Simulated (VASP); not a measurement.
# A single sheet of CrBr2 in VASP

Aim: model a single sheet of CrBr2 by a slab and find how far its highest filled level lies below the vacuum.

Program: VASP 6.6.1. Level of theory: PBEsol, spin-polarised from a ferromagnetic start (one magnetic atom a cell); plane waves and PAW (Br, Cr). Results are calculated unless marked as measured.

Report form: the programs' logs are mostly left out.

### 1. Set-up

The cell holds 3 atoms: 2 Br and 1 Cr. Its edges and angles: a = 4.168 Å, b = 4.168 Å, c = 18.016 Å, α = 90.0°, β = 90.0°, γ = 52.1°. It derives from CrBr2. 1 sheet cut from a layered arrangement of the crystal. Vacuum lies along c.

As a file:

```xyz
3
Lattice="4.1684 0.0000 0.0000 2.5597 3.2899 0.0000 0.0000 0.0000 18.0161" Properties=species:S:1:pos:R:3
Br    3.5396    1.7308   10.5161
Br    1.8826    0.9205    7.5000
Cr    6.0751    2.9706    9.0080
```

### 2. Relaxing the slab

All atoms relax at the fixed cell.

File INCAR:

```
SYSTEM = CrBr2
PREC = Normal
ENCUT = 300
EDIFF = 1E-05
NELM = 120
ISMEAR = 0
SIGMA = 0.05
LREAL = .FALSE.
ALGO = Fast
GGA = PS
NBANDS = 17
ISPIN = 2
MAGMOM = 0 0 3
LMAXMIX = 4
LORBIT = 11
LWAVE = .FALSE.
LCHARG = .FALSE.
KPAR = 2
IBRION = 2
NSW = 40
ISIF = 2
EDIFFG = -0.03
POTIM = 0.4
MAXMIX = 40
IDIPOL = 3
LDIPOL = .TRUE.
DIPOL = 0.5 0.5 0.5
```

File POSCAR:

```
CrBr2
1.0
    4.1683699850      0.0000000000      0.0000000000
    2.5597016450      3.2898686630      0.0000000000
    0.0000000000      0.0000000000     18.0160793074
Br Cr
2 1
Direct
    0.5260881120      0.5260881120      0.5837052070
    0.2798100870      0.2798100870      0.4162947930
    0.9029490990      0.9029490990      0.5000000000
```

File KPOINTS:

```
Automatic mesh
0
Gamma
7 7 1
0 0 0
```

The projector-augmented-wave data sets are Br and Cr (PBE family, release 64).

Started as:

```console
$ mpirun -np 2 vasp_std
```

Wall time 2.4 min (2 MPI ranks of AMD EPYC 7R43, shared host); peak memory 0.36 GiB.

The cell holds one magnetic atom, so no antiferromagnetic order fits into it. The gap is read at the computed k points alone, so it is an upper bound if they miss the band edges. LASPH is off, so gradient terms of the non-spherical density inside the spheres are left out; for open d or f shells this can shift gaps and moments. The PAW data sets were made with PBE, which is usual practice but a small mismatch for other functionals. The data set Cr keeps the semicore shell frozen, which is cheaper and a little less accurate. The run keeps the 4 symmetry operations of its start, so it cannot find a distortion of lower symmetry.

Relaxation path:

```
step  energy less that of the first step (eV)  largest force (eV/Å)
   1                                   0.0000                0.3937
   2                                  -0.0105                0.2856
   3                                  -0.0206                0.1213
   4                                  -0.0141                0.2807
   5                                  -0.0226                0.0498
   6                                  -0.0226                0.0517
   7                                  -0.0229                0.0498
   8                                  -0.0236                0.0430
   9                                  -0.0249                0.0211
```

The atoms that moved most (Å):

```
atom      dx      dy      dz  length
 Br1   0.009   0.005  -0.067   0.068
 Br2  -0.009  -0.005   0.067   0.068
```

Final coordinates:

```xyz
3
Lattice="4.1684 0.0000 0.0000 2.5597 3.2899 0.0000 0.0000 0.0000 18.0161" Properties=species:S:1:pos:R:3
Br    3.5490    1.7354   10.4492
Br    1.8731    0.9159    7.5669
Cr    6.0751    2.9706    9.0080
```

Numbers from this step:

```
electronic cycles                                 : 74
electrons                                         : 20
free energy (TOTEN)                               : -15.49 eV
Fermi energy                                      : -2.377 eV
moment of the cell, from the last line of the log : 4.002 μB
metallic                                          : no
dipole moment                                     : 0, 0, 0 e·Å
gap on the k-mesh                                 : 0.5677 eV
least direct gap on the k-mesh                    : 0.7193 eV
```

Spin moment in the PAW sphere by atom:

```
atom  spin moment in the PAW sphere (μB)
 Br1                               -0.02
 Br2                               -0.02
 Cr3                                3.74
```

The run ended after 9 ionic steps, 0.025 eV below its first step, once the forces on the free atoms met EDIFFG = -0.03.

### 3. Potential and states of the slab

A static run writes the electrostatic potential without exchange and correlation (LVHAR), which is flat in the vacuum and gives the level to count from. The dipole correction cancels the field that unlike faces would set up across the vacuum.

File INCAR:

```
SYSTEM = CrBr2
PREC = Normal
ENCUT = 300
EDIFF = 1E-06
NELM = 120
ISMEAR = 0
SIGMA = 0.05
LREAL = .FALSE.
ALGO = Fast
GGA = PS
NBANDS = 24
ISPIN = 2
MAGMOM = 0 0 3
LMAXMIX = 4
LORBIT = 11
LWAVE = .TRUE.
LCHARG = .TRUE.
IDIPOL = 3
LDIPOL = .TRUE.
DIPOL = 0.5 0.5 0.5
LVHAR = .TRUE.
LVACPOTAV = .TRUE.
LELF = .TRUE.
NEDOS = 1500
```

File POSCAR:

```
CrBr2
1.0
    4.1683699850      0.0000000000      0.0000000000
    2.5597016450      3.2898686630      0.0000000000
    0.0000000000      0.0000000000     18.0160793074
Br Cr
2 1
Direct
    0.5274906002      0.5274906002      0.5799915138
    0.2784075988      0.2784075988      0.4200084862
    0.9029490990      0.9029490990      0.5000000000
```

KPOINTS is that of step 2.

File KPOINTS_OPT:

```
Line mode
14
Line-mode
Reciprocal
  0.00000000   0.00000000   0.00000000 GAMMA
  0.30977450  -0.30977450   0.00000000 X

  0.30977450  -0.30977450   0.00000000 X
  0.69022550   0.30977450   0.00000000 A1

  0.69022550   0.30977450   0.00000000 A1
  0.50000000   0.50000000   0.00000000 Y

  0.50000000   0.50000000   0.00000000 Y
  0.00000000   0.00000000   0.00000000 GAMMA
```

Started as:

```console
$ mpirun -np 2 vasp_std
```

Elapsed: 2.2 min, on 2 MPI ranks; peak memory 0.33 GiB.

With spin, VASP writes an ELF for each channel.

Numbers from this step:

| Quantity | Value |
| --- | --- |
| electronic cycles | 27 |
| Fermi energy | -2.379 eV |
| moment of the cell, from the last line of the log | 4 μB |
| least gap on mesh and path | 0.5007 eV |
| least direct gap on mesh and path | 0.6514 eV |
| vacuum levels | 2.388, 2.388 eV |
| ionisation potentials of the upper and lower face | 4.966, 4.966 eV |
| electron affinities of the upper and lower face | 4.465, 4.465 eV |

Spin up. The electronic bands at the labelled points (eV, zero at the valence-band top; v1 is the highest filled band, c1 the lowest empty one):

```
          point     v4     v3     v2     v1    c1    c2    c3    c4
              Γ  -1.52  -1.12  -0.95  -0.02  1.03  2.92  3.55  4.69
0.54 of the way  -1.11  -0.97  -0.64  -0.33  0.65  4.56  4.69  5.21
              X  -1.15  -1.04  -0.68  -0.23  0.76  4.75  5.31  6.77
0.46 of the way  -1.22  -1.13  -0.88   0.00  0.93  3.98  4.07  6.50
             A1  -1.15  -1.04  -0.68  -0.23  0.76  4.75  5.31  6.77
0.46 of the way  -1.12  -0.85  -0.84  -0.10  0.56  5.21  5.40  6.67
              Y  -1.55  -0.91  -0.73   0.00  0.98  4.33  4.71  6.25
0.46 of the way  -1.53  -0.97  -0.56  -0.33  0.99  4.13  4.66  5.50
              Γ  -1.52  -1.12  -0.95  -0.02  1.03  2.92  3.55  4.69
```

Of the projections kept (Br, Cr), the largest for each band there; the rest of the weight can lie on other orbitals:

```
point       v4       v3       v2       v1       c1       c2       c3       c4
    Γ  Cr 0.95  Cr 0.99  Cr 0.97  Cr 0.75  Cr 0.67  Cr 0.55  Cr 0.56  Br 0.63
    X  Cr 0.98  Cr 0.96  Cr 0.91  Cr 0.88  Cr 0.77  Cr 0.60  Br 0.52  Br 0.70
   A1  Cr 0.98  Cr 0.96  Cr 0.91  Cr 0.88  Cr 0.77  Cr 0.60  Br 0.52  Br 0.70
    Y  Cr 0.92  Cr 1.00  Cr 0.99  Cr 0.84  Cr 0.67  Cr 0.62  Br 0.60  Cr 0.54
    Γ  Cr 0.95  Cr 0.99  Cr 0.97  Cr 0.75  Cr 0.67  Cr 0.55  Cr 0.56  Br 0.63
```

The density of states has structure finer than the step of the table below, so its rows give means over 0.5 eV, whole bins alone (the curve runs from -12.0 to 8.49 eV). Peaks (eV: height): total up -4.87: 4.94, -1.08: 7.38, 5.15: 5.16, 7.17: 4.62; total down -2.97: 5.52, 2.49: 7.77, 2.78: 5.91, 8.24: 4.87; Br p up -4.87: 2.28, -3.72: 1.76, -3.47: 1.83, -3.22: 1.87; Br p down -4.16: 1.76, -3.55: 1.74, -3.30: 2.40, -2.97: 3.32; Cr s up 4.29: 0.560, 4.58: 0.352, 4.92: 0.365, 5.11: 0.374.

Table of density of states by energy, zero at the valence-band top; means over each step; values in states/eV/cell:

```
energy (eV)  total up  total down  Br p up  Br p down  Cr s up  Cr d up  Cr d down
       -6.5         0           0        0          0        0        0          0
       -6.0     0.288           0    0.119          0   0.0375   0.0172          0
       -5.5      1.12       0.614    0.465      0.281    0.118   0.0873     0.0210
       -5.0      1.95        1.47    0.879      0.695   0.0746    0.124     0.0476
       -4.5      1.84        1.76    0.848      0.868  0.00797    0.265     0.0541
       -4.0      2.04        1.80    0.929      0.956  0.00794    0.384      0.137
       -3.5      2.17        2.42     1.07       1.33   0.0105    0.342      0.214
       -3.0      2.18        3.03     1.24       1.81  0.00193    0.148      0.112
       -2.5     0.494       0.978    0.312      0.623   2.5e-5  0.00745     0.0113
       -2.0         0           0        0          0        0        0          0
       -1.5     0.401           0   0.0216          0  0.00593    0.321          0
       -1.0      4.50           0    0.177          0   0.0265     3.84          0
       -0.5      1.56           0    0.145          0   0.0144     1.22          0
        0.0      1.53           0    0.222          0   0.0210     1.11          0
        0.5      1.13           0    0.198          0   1.9e-4    0.731          0
        1.0     0.873      3.4e-4    0.191     7.6e-6   4.3e-5    0.561     2.4e-4
        1.5         0       0.527        0     0.0183        0        0      0.385
        2.0         0        2.09        0     0.0553        0        0       1.58
        2.5         0        4.66        0      0.176        0        0       3.74
        3.0    0.0406        2.70  0.00177      0.182  0.00473  0.00366       2.16
        3.5     0.289      0.0228   0.0226     8.3e-4   0.0267   0.0143     0.0132
        4.0     0.694       0.295   0.0518     0.0105   0.0791   0.0168     0.0360
        4.5      1.66       0.332    0.151     0.0141    0.213   0.0417    0.00923
        5.0      1.94        1.68    0.178     0.0721    0.181   0.0313     0.0583
        5.5     0.784        1.73   0.0505      0.111   0.0141  0.00768     0.0764
        6.0      1.37        1.55   0.0624      0.112   0.0245   0.0175     0.0520
        6.5      1.86        1.84   0.0881      0.104   0.0148   0.0612     0.0461
        7.0      2.72        1.86    0.132     0.0874   0.0171   0.0873     0.0642
        7.5      2.08        2.46   0.0841      0.105   0.0124   0.0407      0.138
        8.0      2.23        2.41    0.116      0.104   0.0105   0.0697      0.103
```

Zero at the Fermi level. Planar average of the electrostatic potential against height:

```
height (Å)  planar average of the electrostatic potential (eV)
       0.0                                                4.77
       0.5                                                4.77
       1.0                                                4.77
       1.5                                                4.77
       2.0                                                4.77
       2.5                                                4.77
       3.0                                                4.77
       3.5                                                4.77
       4.0                                                4.77
       4.5                                                4.77
       5.0                                                4.76
       5.5                                                4.71
       6.0                                                4.49
       6.5                                                3.41
       7.0                                               -2.14
       7.5                                               -6.62
       8.0                                               -6.00
       8.5                                               -3.07
       9.0                                               -4.03
       9.5                                               -3.09
      10.0                                               -5.88
      10.5                                               -6.67
      11.0                                               -2.38
      11.5                                                3.35
      12.0                                                4.47
      12.5                                                4.71
      13.0                                                4.76
      13.5                                                4.77
      14.0                                                4.77
      14.5                                                4.77
      15.0                                                4.77
      15.5                                                4.77
      16.0                                                4.77
      16.5                                                4.77
      17.0                                                4.77
      17.5                                                4.77
```

Density of states in the PAW spheres, an atom over height of the layer and energy from the Fermi level.

Values in states/eV, 22 rows by 3 columns, each cell a mean:
```
0.14 0.92 0.14
0.01 0.10 0.01
0.17 1.72 0.17
0.07 1.40 0.07
0.10 3.86 0.10
0.04 1.19 0.04
0.00 0.08 0.00
0.00 0.00 0.00
0.51 0.06 0.51
1.48 0.30 1.48
1.38 0.56 1.38
1.07 0.70 1.07
0.91 0.60 0.91
0.86 0.52 0.86
0.96 0.49 0.96
0.53 0.37 0.53
0.25 0.21 0.25
0.03 0.03 0.03
0.00 0.00 0.00
0.00 0.00 0.00
0.00 0.00 0.00
0.00 0.00 0.00
```
Columns: height of the layer (Å) from 7.6 to 10.4; rows upwards: energy from the Fermi level (eV) from -7.9 to 0.5.

Spin down. Electronic bands along the path, in eV, zero at the valence-band top; v1 is the highest filled band, c1 the lowest empty one:

```
          point     v4     v3     v2     v1    c1    c2    c3    c4
              Γ  -3.42  -2.85  -2.57  -2.48  1.54  2.05  2.24  2.82
0.54 of the way  -4.29  -3.10  -3.06  -2.86  2.18  2.26  2.35  2.55
              X  -4.49  -3.77  -3.30  -2.97  2.18  2.34  2.50  2.74
0.46 of the way  -4.04  -3.34  -3.31  -2.96  1.81  2.36  2.49  2.96
             A1  -4.49  -3.77  -3.30  -2.97  2.18  2.34  2.50  2.74
0.46 of the way  -4.10  -3.87  -3.12  -3.09  1.91  2.37  2.59  2.66
              Y  -3.52  -3.29  -3.06  -3.00  1.33  2.56  2.80  2.86
0.46 of the way  -3.55  -3.33  -2.81  -2.70  1.41  2.50  2.69  2.76
              Γ  -3.42  -2.85  -2.57  -2.48  1.54  2.05  2.24  2.82
```

Of the projections kept (Br, Cr), the largest for each band there; the rest of the weight can lie on other orbitals:

```
point       v4       v3       v2       v1       c1       c2       c3       c4
    Γ  Br 0.87  Br 0.97  Br 0.93  Br 0.99  Cr 0.93  Cr 0.91  Cr 0.98  Cr 0.88
    X  Br 0.86  Br 0.91  Br 0.80  Br 0.95  Cr 0.97  Cr 0.96  Cr 0.93  Cr 0.87
   A1  Br 0.86  Br 0.91  Br 0.80  Br 0.95  Cr 0.97  Cr 0.96  Cr 0.93  Cr 0.87
    Y  Br 0.71  Br 0.90  Br 0.95  Br 0.91  Cr 0.91  Cr 0.94  Cr 0.99  Cr 0.85
    Γ  Br 0.87  Br 0.97  Br 0.93  Br 0.99  Cr 0.93  Cr 0.91  Cr 0.98  Cr 0.88
```

Spin density in the ca plane at fractional y = 0.278, with atoms of Br within 0.2 Å of it.

Ten even steps from '0' (-0.025 e/Å³) to '9' (0.059 e/Å³), each cell a mean:
```
22222222222222222233455432222222222222222222
22222222222222222334677531122222222222222222
22222222222222223334799531122222222222222222
22222222222222233334698521233322222222222222
22222222222222333332356432333322222222222222
22222222222222334520034433333322222222222222
22222222222222334431013333333222222222222222
22222222222222232244222333322222222222222222
22222222222222222244323332222222222222222222
22222222222222222233333332222222222222222222
```
Columns run along c (18.0 Å), rows up along a (4.2 Å). Atoms in or near the plane, at fractional coordinates: Br at (0.42, 0.28).

Electrostatic potential energy in the ca plane at fractional y = 0.278, with atoms of Br within 0.2 Å of it. With pseudopotentials it is smooth inside the atoms' cores, unlike the true potential.

Values in eV, 6 rows by 16 columns, each cell a mean:
```
  2   2   2   2   2   2   1   0  -1  -3   1   2   2   2   2   2
  2   2   2   2   2   2   1  -1  -6 -16   0   2   2   2   2   2
  2   2   2   2   2   2  -4  -4  -4  -9   1   2   2   2   2   2
  2   2   2   2   2   0 -22 -14   0   0   2   2   2   2   2   2
  2   2   2   2   2  -1 -25 -17   1   2   2   2   2   2   2   2
  2   2   2   2   2   1 -11  -6   1   1   2   2   2   2   2   2
```
Columns run along c (18.0 Å; values clipped at the 3rd and 97th percentile), rows up along a (4.2 Å). Atoms in or near the plane, at fractional coordinates: Br at (0.42, 0.28).

Valence density in the ca plane at fractional y = 0.278, with atoms of Br within 0.2 Å of it. It is the smooth field of the valence electrons, not physical close to the nuclei.

Values in units of 1e-1 e/Å³, 6 rows by 16 columns, each cell a mean:
```
0.0 0.0 0.0 0.0 0.0 0.1 0.7 0.9 1.6 2.7 0.5 0.0 0.0 0.0 0.0 0.0
0.0 0.0 0.0 0.0 0.0 0.1 0.4 0.9 3.8 7.4 1.2 0.0 0.0 0.0 0.0 0.0
0.0 0.0 0.0 0.0 0.0 0.4 3.2 2.7 3.0 5.6 0.9 0.0 0.0 0.0 0.0 0.0
0.0 0.0 0.0 0.0 0.0 1.4 8.6 6.9 1.2 1.3 0.3 0.0 0.0 0.0 0.0 0.0
0.0 0.0 0.0 0.0 0.0 1.7 6.9 7.1 0.7 0.2 0.1 0.0 0.0 0.0 0.0 0.0
0.0 0.0 0.0 0.0 0.0 0.6 5.9 3.9 0.5 0.4 0.1 0.0 0.0 0.0 0.0 0.0
```
Columns run along c (18.0 Å), rows up along a (4.2 Å). Atoms in or near the plane, at fractional coordinates: Br at (0.42, 0.28).

The map of layer states is cut here 0.5 eV above the Fermi level, so it leaves out the states above that.

The vacuum level lies 4.97 eV above the highest filled level at the upper face; both faces agree, as the slab has next to no dipole.

The program found no field-free point at its default tolerance, but its printed level agrees with the flat part of the planar average.

### Going back: LASPH was left off

The input of the density-of-states run in step 3 doesn't set LASPH, which is off by default. Inside the PAW spheres, exchange and correlation then miss part of what the density's non-spherical shape contributes. That usually matters most for d and f shells, such as those of Cr, and VASP doesn't warn of it.

The log of the same run has this warning:

```text
 -----------------------------------------------------------------------------
|                                                                             |
|           W    W    AA    RRRRR   N    N  II  N    N   GGGG   !!!           |
|           W    W   A  A   R    R  NN   N  II  NN   N  G    G  !!!           |
|           W    W  A    A  R    R  N N  N  II  N N  N  G       !!!           |
|           W WW W  AAAAAA  RRRRR   N  N N  II  N  N N  G  GGG   !            |
|           WW  WW  A    A  R   R   N   NN  II  N   NN  G    G                |
|           W    W  A    A  R    R  N    N  II  N    N   GGGG   !!!           |
|                                                                             |
|     Did not find any points to average over, which means that no vacuum     |
|     field-free region was found. Please increase the size of  your cell     |
|     in the dimension of the dipole correction to obtain accurate            |
|     workfunction values.                                                    |
|                                                                             |
 -----------------------------------------------------------------------------
```

Levels are measured from the potential in the vacuum, so it has to be flat there. Widening the vacuum shows whether it was wide enough.

The rerun turns LASPH on and has 16 Å more vacuum, with the slab unchanged. Its thresholds are tighter too, and the first input is also run with tightened thresholds, to tell their effect from the setting's. Gentler mixing helps it to converge. Changes to INCAR:

```diff
-EDIFF = 1E-06
+EDIFF = 1E-08
-NELM = 120
+NELM = 500
-ALGO = Fast
+ALGO = Normal
+AMIN = 0.01
+AMIX = 0.1
+BMIX = 1
+AMIX_MAG = 0.4
+BMIX_MAG = 1
+LASPH = .TRUE.
```

Before and after:

| run | LASPH | cell height (Å) | gap (eV) | direct gap (eV) | valence top below the vacuum, upper face (eV) | wall time |
| --- | --- | --- | --- | --- | --- | --- |
| first run | off | 18.0 | 0.501 | 0.651 | 4.966 | 2.2 min |
| tighter thresholds and a steadier solver | off | 18.0 | 0.501 | 0.651 | 4.966 | 1.9 min |
| test | on | 26.0 | 0.553 | 0.701 | 4.973 | 2.8 min |
| rerun | on | 34.0 | 0.553 | 0.700 | 4.972 | 4.1 min |

The last step of the series changes these results by at most 0.001 eV, which is about how well the rerun is converged in these settings. The rerun's log still has the warning on the vacuum. The first run was on 2 MPI ranks of AMD EPYC 7R43 (Zen 3), shared host. The new runs used another build of VASP 6.6.1, on 2 MPI ranks of AMD EPYC (Zen 3) in a virtual machine, shared host.

The gap goes from 0.501 to 0.553 eV (+10.5 %) and the direct gap goes from 0.651 to 0.700 eV (+7.5 %). These values supersede the first ones. Other numbers and conclusions above still rest on the first settings, and may be off too.

(Part 1 of 2 ends here.)

[Lines on the potential files, build, host, timing and source positions are cut from VASP's logs without a mark.]

[Logs are printed without paths, hosts, clocks, repeated set-up lines and the standing remarks that a program may print on its own settings, such as how far it seeks lower states.]

[Hosts, paths, dates, database ids (printed as entryN), source tags and the programs' standing remarks are cut or masked in the printed files.]

[Runs that stopped without an error message from VASP are left out.]

[In band tables of VASP the shares of atoms and orbitals are scaled to a sum of 1 inside the atoms' spheres.]
